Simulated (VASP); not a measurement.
Wanted: the native input for a VASP 6.6.1 run.

- Task: G0W0 quasiparticle levels
- Functional: PBE
- Potentials or basis: VASP PAW PBE potentials, release 64 (Ga_d_GW, As_GW)
- Cutoff: 500 eV
- k mesh: 2 × 2 × 2
- Occupations: gaussian, width 0.01 eV
- Spin: no spin polarisation
- Dipole correction: no
- GW scheme: G0W0
- GW iterations: 1
- Cutoff of the response function: 200
- Frequency points: 48
- Empty bands: 874
- Further INCAR settings: ALGO = EVGW0; EDIFF = 1e-08; NBANDS = 883

Crystal: GaAs.

```
Ga As
1.0
     0.00000    2.82700    2.82700
     2.82700    0.00000    2.82700
     2.82700    2.82700    0.00000
Ga As
1 1
Direct
  0.00000 0.00000 0.00000
  0.25000 0.25000 0.25000
```

One way to write it, as run:

POSCAR

```
GaAs
1.0
    0.0000000000      2.8270000000      2.8270000000
    2.8270000000      0.0000000000      2.8270000000
    2.8270000000      2.8270000000      0.0000000000
Ga As
1 1
Direct
    0.0000000000      0.0000000000      0.0000000000
    0.2500000000      0.2500000000      0.2500000000
```

INCAR.step1

```
SYSTEM = GaAs
ALGO     = Normal         ! electronic algorithm
EDIFF    = 1E-8           ! SCF threshold, eV
ENCUT    = 500            ! plane-wave cutoff, eV
GGA      = PE             ! functional
ISMEAR   = 0              ! smearing method
LASPH    = .TRUE.         ! aspherical terms in the spheres
LCHARG   = .FALSE.        ! write CHGCAR
LREAL    = .FALSE.        ! projectors in reciprocal space
LWAVE    = .TRUE.         ! write WAVECAR
NELM     = 60             ! most SCF steps
PREC     = Accurate       ! precision mode
SIGMA    = 0.01           ! smearing width, eV
```

INCAR.step2

```
SYSTEM = GaAs
ALGO     = Exact          ! electronic algorithm
EDIFF    = 1E-8           ! SCF threshold, eV
ENCUT    = 500            ! plane-wave cutoff, eV
GGA      = PE             ! functional
ISMEAR   = 0              ! smearing method
ISTART   = 1            
LASPH    = .TRUE.         ! aspherical terms in the spheres
LCHARG   = .FALSE.        ! write CHGCAR
LOPTICS  = .TRUE.         ! frequency-dependent dielectric function
LREAL    = .FALSE.        ! projectors in reciprocal space
LWAVE    = .TRUE.         ! write WAVECAR
NBANDS   = 883            ! bands
NELM     = 1              ! most SCF steps
PREC     = Accurate       ! precision mode
SIGMA    = 0.01           ! smearing width, eV
```

INCAR.step3

```
SYSTEM = GaAs
ALGO     = EVGW0          ! electronic algorithm
EDIFF    = 1E-8           ! SCF threshold, eV
ENCUT    = 500            ! plane-wave cutoff, eV
ENCUTGW  = 200            ! cutoff of the response function
GGA      = PE             ! functional
ISMEAR   = 0              ! smearing method
ISTART   = 1            
LASPH    = .TRUE.         ! aspherical terms in the spheres
LCHARG   = .FALSE.        ! write CHGCAR
LREAL    = .FALSE.        ! projectors in reciprocal space
LWAVE    = .FALSE.        ! write WAVECAR
NBANDS   = 883            ! bands
NBANDSGW = 17           
NELMGW   = 1            
NOMEGA   = 48             ! frequency points
PREC     = Accurate       ! precision mode
PRECFOCK = Fast         
SIGMA    = 0.01           ! smearing width, eV
```

KPOINTS

```
k-points
0
G
  2 2 2
  0 0 0
```

Potentials or basis: VASP PAW PBE potentials, release 64 (Ga_d_GW, As_GW).

Launch:

```bash
$ cat potpaw_PBE.64/Ga_d_GW/POTCAR potpaw_PBE.64/As_GW/POTCAR > POTCAR
$ cp INCAR.step1 INCAR
$ mpirun -np 1 vasp_std > vasp.out
$ cp INCAR.step2 INCAR
$ mpirun -np 1 vasp_std > vasp.out
$ cp INCAR.step3 INCAR
$ mpirun -np 1 vasp_std > vasp.out
```

Results of the run:

The quasiparticle gap is 1.46 eV and the least direct quasiparticle gap is 1.46 eV. The band gap of the starting levels on the mesh is 0.44 eV and the least direct gap of the starting levels on the mesh is 0.44 eV.

Caveat: the k points lie up to 0.96 Å⁻¹ apart; screening cutoff and mesh are small and nothing is extrapolated, so the quasiparticle values aren't converged.

Wall time 3.3 min on 1 thread of Intel Xeon 8259CL, with other jobs on the host, peak memory 0.4 GiB.

Follow-up:

There is a warning in the output of the VASP run above:

```
Automatic setting of frequency mesh for GW failed. Frequency mesh
properly not suitable for determining QP energies. Consider
increasing number of kpoints.
```

The frequency grid, with NOMEGA = 48 and OMEGAMAX left to VASP, is too coarse for a Kohn–Sham gap of 0.44 eV. The warning speaks of k-points, but it appears when OMEGAMAX/NOMEGA is more than about half the Kohn–Sham gap, and a denser frequency grid ends it on the same k mesh.

So the calculation was run again with these lines in the INCAR, all else as before:

```
NOMEGA = 160
OMEGAMAX = 30
```

The warning no longer appears. A third run, with NOMEGA = 256, tests whether that is enough.

|  | first run | second run | third run |
| --- | --- | --- | --- |
| quasiparticle gap (eV) | 1.46 | 1.40 | 1.53 |

The gap is not yet settled: the two finer grids differ by 0.13 eV. VASP's default broadening (CSHIFT) shrinks with the grid's spacing, so finer grids also sharpen the poles, and the three values, 1.40 to 1.53 eV, show the uncertainty from this source. The k mesh, the bands and the response cutoff are unchanged, so this says nothing about their convergence.

All runs used VASP 6.6.1, the later ones in a build with local bug fixes that don't change this comparison. The second took 81 s on one core of an Intel Xeon 6975P-C, on a shared host.
